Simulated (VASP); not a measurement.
# SnO2 (P4_2/mnm) in VASP: notebook

Runs on SnO2. Level: r2SCAN. Tasks: dielectric tensor.

Program: VASP 6.6.1. These are calculated values, not measurements. Logs are shortened: lines on timing, memory, paths and dates and some standing lists are left out, and cuts for length are marked.

## Step 1: The cell of the first run

The structure is tetragonal, space group P4_2/mnm (No. 136). The conventional cell has a = 4.761 Å, b = 4.761 Å, c = 3.296 Å, α = 90.00°, β = 90.00°, γ = 90.00°. Within 2.7 Å of Sn (site symmetry mmm) lie 6 O at 2.07 to 2.10 Å. Within 2.7 Å of O (site symmetry m2m) lie 3 Sn at 2.07 to 2.10 Å and 1 O at 2.60 Å.

## Step 2: Dielectric tensor, r2SCAN (uniaxial z strain +3.0%)

File INCAR:

```
SYSTEM = SnO2
ALGO = Normal
EDIFF = 1E-8
ENCUT = 520
ISIF = 2
ISMEAR = 0
KPAR = 4
LASPH = .TRUE.
LCALCEPS = .TRUE.
LCHARG = .FALSE.
LMIXTAU = .TRUE.
LREAL = .FALSE.
LWAVE = .FALSE.
METAGGA = R2SCAN
NELM = 80
PREC = Accurate
SIGMA = 0.01
```

File KPOINTS:

```
k-points
0
G
  4 4 6
  0 0 0
```

File POSCAR:

```
SnO2
1.0
    4.7605737245      0.0000000000      0.0000000000
    0.0000000000      4.7605737245      0.0000000000
    0.0000000000      0.0000000000      3.2960826792
Sn O
2 4
Direct
    0.0000000000      0.0000000000      0.0000000000
    0.5000000000      0.5000000000      0.5000000000
    0.3069247111      0.3069247111      0.0000000000
    0.1930752889      0.8069247111      0.5000000000
    0.8069247111      0.1930752889      0.5000000000
    0.6930752889      0.6930752889      0.0000000000
```

Potentials or basis: VASP PAW PBE potentials, release 64 (Sn_d, O).

Launch:

```bash
> cat potpaw_PBE.64/Sn_d/POTCAR potpaw_PBE.64/O/POTCAR > POTCAR
> mpirun -np 4 vasp_std > vasp.out
```

OUTCAR:

```text
SYSTEM = SnO2
   EDIFF = 1E-8
   ENCUT = 520
   ISIF = 2
   ISMEAR = 0
   LASPH = .TRUE.
   LREAL = .FALSE.
   METAGGA = R2SCAN
   NELM = 80
   PREC = Accurate

 ion  position               nearest neighbor table
   1  0.000  0.000  0.000-   3 2.07   6 2.07   5 2.10   4 2.10   4 2.10   5 2.10   2 3.75   2 3.75
                             2 3.75   2 3.75   2 3.75   2 3.75   2 3.75   2 3.75
   2  0.500  0.500  0.500-   4 2.07   5 2.07   3 2.10   6 2.10   3 2.10   6 2.10   1 3.75   1 3.75
                             1 3.75   1 3.75   1 3.75   1 3.75   1 3.75   1 3.75
   3  0.307  0.307  0.000-   1 2.07   2 2.10   2 2.10
   4  0.193  0.807  0.500-   2 2.07   1 2.10   1 2.10
   5  0.807  0.193  0.500-   2 2.07   1 2.10   1 2.10
   6  0.693  0.693  0.000-   1 2.07   2 2.10   2 2.10

  LATTYP: Found a simple tetragonal cell.
 ALAT       =     4.7605737245
 C/A-ratio  =     0.6923708927

  Lattice vectors:

 A1 = (   4.7605737245,   0.0000000000,   0.0000000000)
 A2 = (   0.0000000000,   4.7605737245,   0.0000000000)
 A3 = (   0.0000000000,   0.0000000000,   3.2960826792)

Analysis of symmetry for initial positions (statically):
=====================================================================
 Subroutine PRICEL returns:
 Original cell was already a primitive cell.

 Routine SETGRP: Setting up the symmetry group for a
 simple tetragonal supercell.

 Subroutine GETGRP returns: Found 16 space group operations
 (whereof  8 operations were pure point group operations)
 out of a pool of 16 trial point group operations.

The static configuration has the point symmetry D_2h.
 The point group associated with its full space group is D_4h.

Analysis of symmetry for dynamics (positions and initial velocities):
=====================================================================
 Subroutine PRICEL returns:
 Original cell was already a primitive cell.

 Routine SETGRP: Setting up the symmetry group for a
 simple tetragonal supercell.

 Subroutine GETGRP returns: Found 16 space group operations
 (whereof  8 operations were pure point group operations)
 out of a pool of 16 trial point group operations.

The dynamic configuration has the point symmetry D_2h.
 The point group associated with its full space group is D_4h.

 Subroutine INISYM returns: Found 16 space group operations
 (whereof  8 operations are pure point group operations),
 and found     1 'primitive' translations

----------------------------------------------------------------------------------------

                                     Primitive cell

  volume of cell :      74.6993

  direct lattice vectors                    reciprocal lattice vectors
     4.760573725  0.000000000  0.000000000     0.210058715  0.000000000  0.000000000
     0.000000000  4.760573725  0.000000000     0.000000000  0.210058715  0.000000000
     0.000000000  0.000000000  3.296082679     0.000000000  0.000000000  0.303390448

  length of vectors
     4.760573725  4.760573725  3.296082679     0.210058715  0.210058715  0.303390448

  position of ions in fractional coordinates (direct lattice)
     0.000000000  0.000000000  0.000000000
     0.500000000  0.500000000  0.500000000
     0.306924711  0.306924711  0.000000000
     0.193075289  0.806924711  0.500000000
     0.806924711  0.193075289  0.500000000
     0.693075289  0.693075289  0.000000000

  ion indices of the primitive-cell ions
   primitive index   ion index
                 1           1
                 2           2
                 3           3
                 4           4
                 5           5
                 6           6

----------------------------------------------------------------------------------------

 KPOINTS: k-points

Automatic generation of k-mesh.
 Grid dimensions read from file:
[... 60 lines left out ...]
   LSORBIT =      F    spin-orbit coupling
   LASPH  =      T    aspherical Exc in radial PAW
   ENCUT  =  520.0 eV  38.22 Ry    6.18 a.u.   8.85  8.85  6.13*2*pi/ulx,y,z
   NELM   =     80;   NELMIN=  2; NELMDL= -5     # of ELM steps
   EDIFF  = 0.1E-07   stopping-criterion for ELM
   LREAL  =      F    real-space projection
   EDIFFG = 0.1E-06   stopping-criterion for IOM
   NSW    =      0    number of steps for IOM
   IBRION =     -1    ionic relax: 0-MD 1-quasi-New 2-CG
   NFREE  =      0    steps in history (QN), initial steepest desc. (CG)
   ISIF   =      2    stress and relaxation
   ISYM   =      2    0-nonsym 1-usesym 2-fastsym
   POTIM  = 0.5000    time-step for ionic-motion
   TEBEG  =    0.0;   TEEND  =   0.0 temperature during run
   PSTRESS=    0.0 pullay stress
   NELECT =      52.0000    total number of electrons
   NUPDOWN=      -1.0000    fix difference up-down
   EMIN   =  10.00;   EMAX   =-10.00  energy-range for DOS
   EFERMI =   0.00;   METHOD = LEGACY
   ISMEAR =     0;   SIGMA  =   0.01  broadening in eV -4-tet -1-fermi 0-gaus
   EFERMI_NEDOS =   21; number of points for ismear=-14 and -15
   IALGO  =     38    algorithm
   IMIX   =      4    mixing-type and parameters
     AMIX     =   0.40;   BMIX     =  1.00
     AMIX_MAG =   1.60;   BMIX_MAG =  1.00
  volume/ion in A,a.u.               =      12.45        84.02
  Fermi-wavevector in a.u.,A,eV,Ry     =   1.450899  2.741801 28.641715  2.105107
  Thomas-Fermi vector in A             =   2.568458
   LORBIT       =      0    0 simple, 1 ext, 2 COOP (PROOUT), +10 PAW based schemes
   METAGGA = R2SCAN    functional components
   LHFCALC =     F    Hartree Fock is set to
   AEXX    =    0.0000 exact exchange contribution
   IVDW    =     0    specifies the selected vdW correction
   LEPSILON=     F    determine dielectric tensor
   LRPA    =     F    only Hartree local field effects (RPA)
   LRPA       =     F
 non-spin polarized calculation
 Gauss-broadening in eV      SIGMA  =   0.01
  energy-cutoff  :      520.00
  volume of cell :       74.70
 maximum number of plane-waves:      2036
 NGX is ok and might be reduce to    36
   NGX = 17   NGY = 17   NGZ = 13

 Total electronic dipole moment: p[elc]=(     4.77321    -4.76057    -3.29608 ) |e| Angst

 number of electron      51.9999996 magnetization

 Free energy of the ion-electron system (eV)
  ---------------------------------------------------
  ext. energy  EPLUGINS =         0.00000000
  ---------------------------------------------------
  free energy    TOTEN  =       -84.53387704 eV

  energy without entropy =      -84.53387704  energy(sigma->0) =      -84.53387704

 E-fermi :   5.2956     XC(G=0): -11.8113

 val. band max:        5.2251707425   @ k =   0.0000   0.0000   0.0000
 cond. band min:   10000.0000000000   @ k =   0.0000   0.0000   0.0000
 fundamental gap:   9994.7748292575
 Fermi energy:         5.2955841583

 k-point     1 :       0.0000    0.0000    0.0000
  band No.  band energies     occupation
      1     -16.4405      2.00000
      2     -15.5590      2.00000
      3     -15.3786      2.00000
      4     -15.3786      2.00000
      5     -15.3613      2.00000
      6     -15.3525      2.00000
[... 805 lines left out ...]
     30   10000.0000      0.00000
     31   10000.0000      0.00000

------------------------ aborting loop because EDIFF is reached ----------------------------------------

            Ionic dipole moment: p[ion]=(   -33.32402   -33.32402   -42.84907 ) |e| Angst

 Total electronic dipole moment: p[elc]=(     4.76057     4.76057    -3.28193 ) |e| Angst

 MACROSCOPIC STATIC DIELECTRIC TENSOR (including local field effects)
 ------------------------------------------------------
           4.060945     0.000000     0.000000
           0.000000     4.060945     0.000000
           0.000000     0.000000     4.427479
 ------------------------------------------------------

 PIEZOELECTRIC TENSOR (including local field effects) (e Angst)
          XX          YY          ZZ          XY          YZ          ZX
  --------------------------------------------------------------------------------
  x     0.00000     0.00000     0.00000     0.00000     0.00000     0.00000
  y     0.00000     0.00000     0.00000     0.00000     0.00000     0.00000
  z     0.00000     0.00000     0.00000     0.00000     0.00000     0.00000

 PIEZOELECTRIC TENSOR (including local field effects) (C/m^2)
          XX          YY          ZZ          XY          YZ          ZX
  --------------------------------------------------------------------------------
  x     0.00000     0.00000     0.00000     0.00000     0.00000     0.00000
  y     0.00000     0.00000     0.00000     0.00000     0.00000     0.00000
  z     0.00000     0.00000     0.00000     0.00000     0.00000     0.00000

 BORN EFFECTIVE CHARGES (including local field effects) (in |e|, cummulative output)
 ---------------------------------------------------------------------------------
 ion    1
    1     4.09003     0.37710     0.00000
    2     0.37710     4.09003     0.00000
    3     0.00000     0.00000     4.53930
 ion    2
    1     4.09003    -0.37710     0.00000
    2    -0.37710     4.09003     0.00000
    3     0.00000     0.00000     4.53930
 ion    3
    1    -2.04502    -0.67341     0.00000
    2    -0.67341    -2.04502     0.00000
    3     0.00000     0.00000    -2.26965
 ion    4
    1    -2.04502     0.67341     0.00000
    2     0.67341    -2.04502     0.00000
    3     0.00000     0.00000    -2.26965
 ion    5
    1    -2.04502     0.67341     0.00000
    2     0.67341    -2.04502     0.00000
    3     0.00000     0.00000    -2.26965
 ion    6
    1    -2.04502    -0.67341     0.00000
    2    -0.67341    -2.04502     0.00000
    3     0.00000     0.00000    -2.26965

  FORCE on cell =-STRESS in cart. coord.  units (eV):
  Direction    XX          YY          ZZ          XY          YZ          ZX
  --------------------------------------------------------------------------------------
  -------------------------------------------------------------------------------------
  Total       -1.5899786     -1.5899786     -4.9717056      0.0000000      0.0000000      0.0000000
  in kB      -34.1024190    -34.1024190   -106.6348838      0.0000000      0.0000000      0.0000000
  external PRESSURE =     -58.2799073 kB  Pullay stress =       0.0000000 kB

 VOLUME and BASIS-vectors are now :
 -----------------------------------------------------------------------------
  energy-cutoff  :      520.00
  volume of cell :       74.70
      direct lattice vectors                 reciprocal lattice vectors
     4.760573725  0.000000000  0.000000000     0.210058715  0.000000000  0.000000000
     0.000000000  4.760573725  0.000000000     0.000000000  0.210058715  0.000000000
     0.000000000  0.000000000  3.296082679     0.000000000  0.000000000  0.303390448

 POSITION                                       TOTAL-FORCE (eV/Angst)
 -----------------------------------------------------------------------------------
      0.00000      0.00000      0.00000         0.000000      0.000000     -0.000000
      2.38029      2.38029      1.64804         0.000000      0.000000     -0.000000
      1.46114      1.46114      0.00000        -0.009155     -0.009155     -0.000000
      0.91915      3.84142      1.64804         0.009155     -0.009155     -0.000000
      3.84142      0.91915      1.64804        -0.009155      0.009155     -0.000000
      3.29944      3.29944      0.00000         0.009155      0.009155      0.000000
 -----------------------------------------------------------------------------------
    total drift:                                0.000000      0.000000      0.000000

  FREE ENERGIE OF THE ION-ELECTRON SYSTEM (eV)
  ---------------------------------------------------
  free  energy   TOTEN  =       -84.5338770439 eV

  energy  without entropy=      -84.5338770439  energy(sigma->0) =      -84.53387704
```

It took 51 min on 4 MPI ranks of Oxide Virtual Turin-like, shared host; peak memory 0.43 GiB.

Results:

```yaml
Band_gap_on_the_k_mesh: 1.36 eV
Electronic_dielectric_tensor_diagonal: 4.06, 4.06, 4.43
Born_charges_mean_of_the_diagonal: Sn +4.24; O -2.12 e
```

Electronic dielectric tensor:
```
4.06 0.00 0.00
0.00 4.06 0.00
0.00 0.00 4.43
```

Born effective charge tensors (e):
atom 1, Sn
```
4.09 0.38 0.00
0.38 4.09 0.00
0.00 0.00 4.54
```
atom 2, Sn
```
 4.09 -0.38  0.00
-0.38  4.09  0.00
 0.00  0.00  4.54
```
atom 3, O
```
-2.05 -0.67  0.00
-0.67 -2.05  0.00
 0.00  0.00 -2.27
```
atom 4, O
```
-2.05  0.67  0.00
 0.67 -2.05  0.00
 0.00  0.00 -2.27
```
atom 5, O
```
-2.05  0.67  0.00
 0.67 -2.05  0.00
 0.00  0.00 -2.27
```
atom 6, O
```
-2.05 -0.67  0.00
-0.67 -2.05  0.00
 0.00  0.00 -2.27
```

Dipole moments of the cell (e·Å, modulo the quantum; the electronic one includes what the last applied field induces): ionic -33.324, -33.324, -42.849; electronic 4.761, 4.761, -3.282

Caveat: the cell differs from its parent crystal (uniaxial z strain +3.0%); the structure was generated, so it needn't be the stable form of SnO2; the PAW data sets were made with another functional, which shifts forces and pressure a little; spin-orbit coupling is left out, which moves the levels of the heavy elements.

(Part 1 of 2 ends here.)

Where the log of VASP gives a gap of about 10000 eV, its empty bands hold a placeholder energy. The results here don't use that gap.

Checking the settings:

The output of one of the VASP runs behind these results (SnO2, r2SCAN, 4×4×6 mesh) holds a warning:

```
One or more components of EFIELD_PEAD are too large for comfort. In
all probability, you are too near to the onset of Zener tunneling.
Possible SOLUTIONS:
) Choose a smaller electric field.
) Use a less dense grid of k-points.
```

The finite field is too strong for this gap and k mesh. Near the onset of Zener tunnelling the polarised state is no longer stable, and the response needn't be linear. A weaker field also needs a tight EDIFF, as the signal shrinks with it.

So the calculation was run again with this line in the INCAR, all else as before:

```
EFIELD_PEAD = 0.002 0.002 0.002
```

The warning no longer appears.

|  | first run | second run |
| --- | --- | --- |
| electronic dielectric constant, mean of the diagonal | 4.18 | 4.15 |
| largest Born charge in size, mean of the diagonal (e) | 4.24 | 4.24 |

Here the values hardly move, which could only be known by checking.

Both runs used VASP 6.6.1, the later one in a build with local bug fixes. The second took 18 min on one core of an Intel Xeon 6975P-C, on a shared host.
